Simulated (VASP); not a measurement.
# Sb in VASP: notebook, part 2 of 2

VASP 6.6.1. The steps go on from the part before.

## Step 3: Single point, HSE06

This run uses another cell than the first one.

File POSCAR:

```
Sb
1.0
    4.8308328793      0.0000000000      0.0000000000
    0.0000000000      4.3329466555      0.0000000000
    0.0000000000      0.0000000000     29.0216962420
Sb
4
Direct
    0.0512108167      0.0000000000      0.3751112503
    0.4487891833      0.5000000000      0.3751112503
    0.5512108167      0.5000000000      0.2795713651
    0.9487891833      0.0000000000      0.2795713651
```

File INCAR.step1:

```
SYSTEM = Sb
ALGO = Normal
DIPOL = 0.5 0.5 0.327
EDIFF = 1E-5
ENCUT = 520
GGA = PE
IDIPOL = 3
ISIF = 2
ISMEAR = -1
LASPH = .True.
LCHARG = .False.
LDIPOL = .True.
LREAL = .False.
LWAVE = .True.
NBANDS = 18
NELM = 80
PREC = Accurate
SIGMA = 0.02
```

File INCAR.step2:

```
SYSTEM = Sb
ALGO = Normal
DIPOL = 0.5 0.5 0.327
EDIFF = 1E-7
ENCUT = 520
GGA = PE
HFSCREEN = 0.2079
IDIPOL = 3
ISIF = 2
ISMEAR = -1
ISTART = 1
LASPH = .True.
LCHARG = .False.
LDIPOL = .True.
LHFCALC = .True.
LREAL = .False.
LWAVE = .False.
NBANDS = 18
NELM = 80
PREC = Accurate
PRECFOCK = Normal
SIGMA = 0.02
```

File KPOINTS:

```
k-points
0
Gamma
  4 4 1
  0 0 0
```

Potentials or basis: VASP PAW PBE potentials, release 64 (Sb).

On the command line:

```
cat potpaw_PBE.64/Sb/POTCAR > POTCAR
cp INCAR.step1 INCAR
mpirun -np 1 vasp_std > vasp.out
cp INCAR.step2 INCAR
mpirun -np 1 vasp_std > vasp.out
```

OUTCAR:

```text
SYSTEM = Sb
   EDIFF = 1E-7
   ENCUT = 520
   GGA = PE
   HFSCREEN = 0.2079
   ISIF = 2
   ISMEAR = -1
   ISTART = 1
   LASPH = .True.
   LHFCALC = .True.
   LREAL = .False.
   NELM = 80
   PREC = Accurate
   PRECFOCK = Normal

 ion  position               nearest neighbor table
   1  0.051  0.000  0.375-   4 2.82   2 2.90   2 2.90   2 3.63   2 3.63
   2  0.449  0.500  0.375-   3 2.82   1 2.90   1 2.90   1 3.63   1 3.63
   3  0.551  0.500  0.280-   2 2.82   4 2.90   4 2.90   4 3.63   4 3.63
   4  0.949  0.000  0.280-   1 2.82   3 2.90   3 2.90   3 3.63   3 3.63

  LATTYP: Found a simple orthorhombic cell.
 ALAT       =     4.3329466555
 B/A-ratio  =     1.1149070744
 C/A-ratio  =     6.6979121945

  Lattice vectors:

 A1 = (   0.0000000000,  -4.3329466555,   0.0000000000)
 A2 = (   4.8308328793,   0.0000000000,   0.0000000000)
 A3 = (   0.0000000000,   0.0000000000,  29.0216962420)

Analysis of symmetry for initial positions (statically):
=====================================================================
 Subroutine PRICEL returns:
 Original cell was already a primitive cell.

 Routine SETGRP: Setting up the symmetry group for a
 simple orthorhombic supercell.

 Subroutine GETGRP returns: Found  8 space group operations
 (whereof  2 operations were pure point group operations)
 out of a pool of  8 trial point group operations.

The static configuration has the point symmetry C_1h.
 The point group associated with its full space group is D_2h.

Analysis of symmetry for dynamics (positions and initial velocities):
=====================================================================
 Subroutine PRICEL returns:
 Original cell was already a primitive cell.

 Routine SETGRP: Setting up the symmetry group for a
 simple orthorhombic supercell.

 Subroutine GETGRP returns: Found  8 space group operations
 (whereof  2 operations were pure point group operations)
 out of a pool of  8 trial point group operations.

[... 121 lines left out ...]
   AEXX    =    0.2500 exact exchange contribution
   HFSCREEN=    0.2079 screening length (either q_TF or 0.3 A-1)
   HFSCREENC=   0.2079 screening length for correlation (either q_TF or 0.3 A-1)
   ENCUTFOCK=  -1.0 apply spherical cutoff to Coloumb kernel
   IVDW    =     0    specifies the selected vdW correction
   LEPSILON=     F    determine dielectric tensor
   LRPA    =     F    only Hartree local field effects (RPA)
 non-spin polarized calculation
  energy-cutoff  :      520.00
  volume of cell :      607.47
 maximum number of plane-waves:     16414
 NGX is ok and might be reduce to    36
  NGX = 28; NGY = 28; NGZ =168

 number of electron      19.9999999 magnetization

 dipolmoment           0.000000      0.000000     -0.000013 electrons x Angstroem

 Free energy of the ion-electron system (eV)
  ---------------------------------------------------
  ext. energy  EPLUGINS =         0.00000000
  ---------------------------------------------------
  free energy    TOTEN  =       -20.02430920 eV

  energy without entropy =      -20.02430920  energy(sigma->0) =      -20.02430920

 E-fermi :  -1.9492     XC(G=0):  -2.0406

 val. band max:       -2.3873999496   @ k =   0.0000   0.0000   0.0000
 cond. band min:      -1.3086159932   @ k =   0.0000   0.0000   0.0000
 fundamental gap:      1.0787839564
 Fermi energy:        -1.9492439443

 k-point     1 :       0.0000    0.0000    0.0000
  band No.  band energies     occupation
      1     -15.4808      2.00000
      2     -13.3523      2.00000
      3     -10.6334      2.00000
      4      -7.7859      2.00000
      5      -6.6151      2.00000
      6      -5.8585      2.00000
[... 166 lines left out ...]
      5      -7.1833      2.00000
      6      -7.1833      2.00000
[... 10 lines left out ...]
     17       4.2150      0.00000
     18       4.2150      0.00000

------------------------ aborting loop because EDIFF is reached ----------------------------------------

 vacuum level on the upper side and lower side of the slab       (xc-potential included)        -0.120        -0.115

  FORCE on cell =-STRESS in cart. coord.  units (eV):
  Direction    XX          YY          ZZ          XY          YZ          ZX
  --------------------------------------------------------------------------------------
  -------------------------------------------------------------------------------------
  Total       -0.5932300     -0.7124259     -0.4746231      0.0000000      0.0000000      0.0000000
  in kB       -1.5646079     -1.8789800     -1.2517895      0.0000000      0.0000000      0.0000000
  external PRESSURE =      -1.5651258 kB  Pullay stress =       0.0000000 kB

 VOLUME and BASIS-vectors are now :
 -----------------------------------------------------------------------------
  energy-cutoff  :      520.00
  volume of cell :      607.47
      direct lattice vectors                 reciprocal lattice vectors
     4.830832879  0.000000000  0.000000000     0.207003642  0.000000000  0.000000000
     0.000000000  4.332946655  0.000000000     0.000000000  0.230789825  0.000000000
     0.000000000  0.000000000 29.021696242     0.000000000  0.000000000  0.034456980

 POSITION                                       TOTAL-FORCE (eV/Angst)
 -----------------------------------------------------------------------------------
      0.24739      0.00000     10.88636         0.066938      0.000000     -0.084505
      2.16803      2.16647     10.88636        -0.066938      0.000000     -0.084505
      2.66281      2.16647      8.11364         0.066938      0.000000      0.084505
      4.58344      0.00000      8.11364        -0.066938      0.000000      0.084505
 -----------------------------------------------------------------------------------
    total drift:                               -0.000000     -0.000000     -0.000039

  FREE ENERGIE OF THE ION-ELECTRON SYSTEM (eV)
  ---------------------------------------------------
  free  energy   TOTEN  =       -20.0243091984 eV

  energy  without entropy=      -20.0243091983  energy(sigma->0) =      -20.02430920

 vacuum level on the upper side and lower side of the slab         2.070         2.075
```

OSZICAR.step1:

```text
N       E                     dE             d eps       ncg     rms          rms(c)
DAV:   1     0.119064459471E+03    0.11906E+03   -0.49339E+03   324   0.690E+02
DAV:   2    -0.301004578434E+01   -0.12207E+03   -0.11651E+03   502   0.126E+02
DAV:   3    -0.159271256944E+02   -0.12917E+02   -0.12847E+02   414   0.457E+01
DAV:   4    -0.162616921700E+02   -0.33457E+00   -0.33427E+00   416   0.905E+00
DAV:   5    -0.162743438895E+02   -0.12652E-01   -0.12651E-01   498   0.193E+00    0.429E+00
DAV:   6    -0.162330501745E+02    0.41294E-01   -0.19066E-02   398   0.684E-01    0.264E+00
DAV:   7    -0.161966409016E+02    0.36409E-01   -0.52077E-02   366   0.109E+00    0.140E-01
DAV:   8    -0.161937598007E+02    0.28811E-02   -0.43161E-03   442   0.307E-01    0.658E-02
DAV:   9    -0.161922544658E+02    0.15053E-02   -0.10346E-03   436   0.134E-01    0.357E-02
DAV:  10    -0.161922028881E+02    0.51578E-04   -0.25197E-04   380   0.643E-02    0.205E-02
DAV:  11    -0.161925933307E+02   -0.39044E-03   -0.25997E-04   336   0.591E-02    0.129E-02
DAV:  12    -0.161930959362E+02   -0.50261E-03   -0.56396E-05   348   0.403E-02    0.596E-03
DAV:  13    -0.161933503101E+02   -0.25437E-03   -0.15532E-05   346   0.160E-02    0.322E-03
DAV:  14    -0.161934775997E+02   -0.12729E-03   -0.41176E-06   300   0.761E-03    0.169E-03
DAV:  15    -0.161935455922E+02   -0.67993E-04   -0.45782E-06   294   0.643E-03    0.869E-04
DAV:  16    -0.161935929312E+02   -0.47339E-04   -0.25817E-06   286   0.456E-03    0.649E-04
DAV:  17    -0.161936089744E+02   -0.16043E-04   -0.82661E-07   314   0.272E-03    0.345E-04
DAV:  18    -0.161936152125E+02   -0.62381E-05   -0.12796E-07   288   0.133E-03
   1 F= -.16193615E+02 E0= -.16193615E+02  d E =-.699590E-07
```

It took 62 min on 1 thread of Intel Xeon Platinum 8259CL at 2.50GHz (Skylake/Cascade Lake), shared host; peak memory 0.8 GiB.

What came out:

| Quantity | Value |
| --- | --- |
| Free energy | -20.0243 eV |
| Largest force | 0.108 eV/Å |
| Band gap on the k mesh | 1.08 eV |

Forces in eV/Å, atoms in the order of the input:
```
Sb   0.067  0.000 -0.085
Sb  -0.067  0.000 -0.085
Sb   0.067  0.000  0.085
Sb  -0.067  0.000  0.085
```

Levels at points of the mesh, in eV from the valence-band top:
| k point | band 8 | band 9 | band 10 | band 11 | band 12 | band 13 |
| --- | --- | --- | --- | --- | --- | --- |
| (0.00, 0.00, 0.00) | -1.62 | -1.49 | 0.00 | 1.08 | 2.34 | 2.89 |
| (0.50, 0.00, 0.00) | -1.72 | -0.40 | -0.40 | 1.61 | 1.61 | 2.21 |
| (0.00, 0.50, 0.00) | -1.72 | -1.50 | -1.50 | 1.65 | 1.65 | 1.69 |
| (0.50, 0.50, 0.00) | -3.66 | -1.70 | -1.70 | 2.96 | 2.96 | 4.96 |

Caveat: the PAW data sets were made with another functional, which shifts forces and pressure a little; spin-orbit coupling is left out, which moves the levels of the heavy elements.

## Step 4: Single point, r2SCAN

File POSCAR:

```
Sb
1.0
    5.1294278169      0.0000000000      0.0000000000
    0.0000000000      4.2400752000      0.0000000000
    0.0000000000      0.0000000000     29.0216962420
Sb
4
Direct
    0.0594220751      0.0000000000      0.3752152672
    0.4405779249      0.5000000000      0.3752152672
    0.5594220751      0.5000000000      0.2794673482
    0.9405779249      0.0000000000      0.2794673482
```

File INCAR.step1:

```
SYSTEM = Sb
PREC = Accurate
ENCUT = 520
ISMEAR = -1
SIGMA = 0.02
LREAL = .FALSE.
LASPH = .TRUE.
NELM = 80
LDIPOL = .TRUE.
IDIPOL = 3
DIPOL = 0.5 0.5 0.327
NBANDS = 18
GGA = PE
ALGO = Normal
EDIFF = 1E-4
LWAVE = .TRUE.
LCHARG = .FALSE.
```

File INCAR.step2:

```
SYSTEM = Sb
PREC = Accurate
ENCUT = 520
EDIFF = 1E-6
ISMEAR = -1
SIGMA = 0.02
LREAL = .FALSE.
LASPH = .TRUE.
NELM = 80
ALGO = Normal
ISIF = 2
LWAVE = .FALSE.
LCHARG = .FALSE.
LDIPOL = .TRUE.
IDIPOL = 3
DIPOL = 0.5 0.5 0.327
METAGGA = R2SCAN
LMIXTAU = .TRUE.
NBANDS = 18
ISTART = 1
```

File KPOINTS:

```
regular mesh
0
G
  6 6 1
  0 0 0
```

On the command line:

```
cat potpaw_PBE.64/Sb/POTCAR > POTCAR
cp INCAR.step1 INCAR
mpirun -np 1 vasp_std > vasp.out
cp INCAR.step2 INCAR
mpirun -np 1 vasp_std > vasp.out
```

Wall time 20 min (1 thread of Oxide Virtual Turin-like, shared host); peak memory 0.67 GiB.

It converged, with:

| Quantity | Value |
| --- | --- |
| Free energy | -102.3753 eV |
| Largest force | 0.067 eV/Å |
| Band gap on the k mesh | 0.66 eV (least direct gap 0.86 eV) |

Forces on the atoms (eV/Å):
```
Sb  -0.049  0.000  0.045
Sb   0.049  0.000  0.045
Sb  -0.049  0.000 -0.045
Sb   0.049  0.000 -0.045
```

Levels at points of the mesh, in eV from the valence-band top:
```tsv
k point	band 7	band 8	band 9	band 10	band 11	band 12	band 13	band 14
(0.00, 0.00, 0.00)	-2.67	-1.64	-1.26	-0.20	0.66	2.00	2.32	2.81
(0.50, 0.00, 0.00)	-1.65	-1.65	-0.53	-0.53	1.32	1.32	2.19	2.19
(0.00, 0.50, 0.00)	-1.99	-1.99	-1.68	-1.68	1.15	1.15	1.40	1.40
(0.50, 0.50, 0.00)	-3.51	-3.51	-1.55	-1.55	2.36	2.36	4.15	4.15
```

Caveat: the PAW data sets were made with another functional, which shifts forces and pressure a little; spin-orbit coupling is left out, which moves the levels of the heavy elements.

## Step 5: Relaxation of cell and atoms, PBEsol

This run uses another cell than the first one.

File INCAR:

```
ALGO = Normal
DIPOL = 0.5 0.5 0.327
EDIFF = 1E-6
EDIFFG = -0.005
ENCUT = 600
GGA = PS
IBRION = 2
IDIPOL = 3
ISIF = 3
ISMEAR = -1
LASPH = T
LCHARG = F
LDIPOL = T
LREAL = F
LWAVE = F
NELM = 60
NSW = 80
PREC = Accurate
SIGMA = 0.02
```

File KPOINTS:

```
k-points
0
Gamma
  6 6 1
```

File POSCAR:

```
Sb
1.0
    4.7816513977      0.0000000000      0.0000000000
    0.0000000000      4.3964058403      0.0000000000
    0.0000000000      0.0000000000     29.0216962420
Sb
4
Direct
    0.0443451693      0.0000000000      0.3758521254
    0.4556548307      0.5000000000      0.3758521254
    0.5443451693      0.5000000000      0.2788304900
    0.9556548307      0.0000000000      0.2788304900
```

On the command line:

```
cat potpaw_PBE.64/Sb/POTCAR > POTCAR
mpirun -np 1 vasp_std > vasp.out
```

Wall time 21 min (1 thread of Oxide Virtual Turin-like, shared host); peak memory 0.81 GiB.

Results (log left out):

| Quantity | Value |
| --- | --- |
| Free energy | -17.5736 eV |
| Relaxed cell | a = 4.694 Å, b = 4.328 Å, c = 28.922 Å, α = 90.00°, β = 90.00°, γ = 90.00° |
| Space group after relaxing (to 0.1 Å) | Pmna (No. 53) |
| Energy gained by relaxing | 7.4 meV/atom |
| Ionic steps | 12 |

Forces on the atoms (eV/Å):
```
Sb  -0.001  0.000 -0.003
Sb   0.001  0.000 -0.003
Sb  -0.001  0.000  0.003
Sb   0.001  0.000  0.003
```

The path:
```csv
step,energy change (eV),largest force (eV/Å),pressure (GPa),volume (Å³)
1,0.0000,0.1533,-0.36,610.10
2,-0.0168,0.2370,0.25,580.23
3,-0.0268,0.0862,0.00,591.21
4,-0.0281,0.0667,-0.01,590.62
5,-0.0282,0.0697,-0.01,590.29
6,-0.0291,0.0256,-0.01,589.18
7,-0.0292,0.0012,0.00,588.54
8,-0.0292,0.0018,-0.01,588.49
9,-0.0293,0.0053,0.00,588.01
10,-0.0294,0.0138,0.02,586.97
11,-0.0295,0.0042,0.01,587.31
12,-0.0295,0.0029,0.00,587.52
```

Final structure:
```
CELL_PARAMETERS angstrom
4.69396 0.00000 0.00000
0.00000 4.32764 0.00000
0.00000 0.00000 28.92217
ATOMIC_POSITIONS crystal
Sb 0.04197 0.00000 0.37579
Sb 0.45803 0.50000 0.37579
Sb 0.54197 0.50000 0.27889
Sb 0.95803 0.00000 0.27889
```

Levels at points of the mesh, in eV from the Fermi level:
```tsv
k point	band 6	band 7	band 8	band 9	band 10	band 11	band 12	band 13	band 14
(0.00, 0.00, 0.00)	-3.51	-3.17	-1.92	-1.71	-0.20	0.15	1.69	2.29	2.88
(0.50, 0.00, 0.00)	-2.65	-1.71	-1.71	-0.77	-0.77	1.00	1.00	1.15	1.15
(0.00, 0.50, 0.00)	-2.72	-1.72	-1.72	-1.58	-1.58	0.71	0.71	0.86	0.86
(0.50, 0.50, 0.00)	-4.92	-3.75	-3.75	-1.94	-1.94	2.11	2.11	3.80	3.80
```

Caveat: the relaxation moved the vacuum too, so the length across it says nothing of the material; the PAW data sets were made with another functional, which shifts forces and pressure a little; spin-orbit coupling is left out, which moves the levels of the heavy elements.

## Step 6: The runs side by side

| task | level | potentials or basis | cell | k mesh | cutoff (eV) | grid for exact exchange (PRECFOCK) | share of exact exchange | screening parameter | gap on the mesh (eV) | largest force (eV/Å) |
| --- | --- | --- | --- | --- | --- | --- | --- | --- | --- | --- |
| single point | PBE | VASP PAW PBE potentials, release 64 (Sb_d_GW) | a = 5.129, b = 4.240, c = 29.022 Å, 4 atoms, atomic positions A | 6 × 6 × 1 | 400 | - | - | - | - | 0.25 |
| single point | HSE06 | VASP PAW PBE potentials, release 64 (Sb) | a = 4.831, b = 4.333, c = 29.022 Å, 4 atoms, atomic positions B | 4 × 4 × 1 | 520 | Normal | 0.25 | 0.2079 1/Å | 1.08 | 0.11 |
| single point | r2SCAN | VASP PAW PBE potentials, release 64 (Sb) | a = 5.129, b = 4.240, c = 29.022 Å, 4 atoms, atomic positions A | 6 × 6 × 1 | 520 | - | - | - | 0.66 | 0.07 |
| relaxation of cell and atoms | PBEsol | VASP PAW PBE potentials, release 64 (Sb) | relaxed from a = 4.782, b = 4.396, c = 29.022 Å, 4 atoms, atomic positions C | 6 × 6 × 1 | 600 | - | - | - | - | - |

Alike in all rows: no spin polarisation; smearing fermi-dirac 0.02 eV.

Caveats: spin-orbit coupling is left out, which moves the levels of the heavy elements; the PAW data sets were made with another functional, which shifts forces and pressure a little (at least some runs); the relaxation moved the vacuum too, so the length across it says nothing of the material (at least some runs).

Total energies depend on the potentials used, so only differences within one code and one set of settings carry meaning.

A second look at the settings:

A setting needs another look in one of the VASP runs behind these results (Sb, PBEsol, 6×6×1 mesh). ISIF = 3 relaxes the whole cell, including the vector across the vacuum. That length has no physical value to relax to, so the relaxed volume means nothing, and if the vacuum shrinks the periodic images begin to interact. Only the in-plane vectors should relax.

So the calculation was run again with this line in the INCAR, and nothing else changed:

```
LATTICE_CONSTRAINTS = .TRUE. .TRUE. .FALSE.
```

|  | first run | second run |
| --- | --- | --- |
| length of the vector across the vacuum (Å) | 28.922 | 29.022 |
| relaxed length of the first cell vector (Å) | 4.694 | 4.694 |
| relaxed length of the second cell vector (Å) | 4.328 | 4.328 |
| gap on the k mesh (eV) | 0.32 | 0.32 |

The first run's third vector and volume are artefacts of the relaxation. The in-plane vectors agree to 0.002 Å, so those stand.

Both runs used VASP 6.6.1, the later one in a build with local bug fixes that don't change this comparison. The second took 12 min on one core of an Intel Xeon 6975P-C, on a shared host.
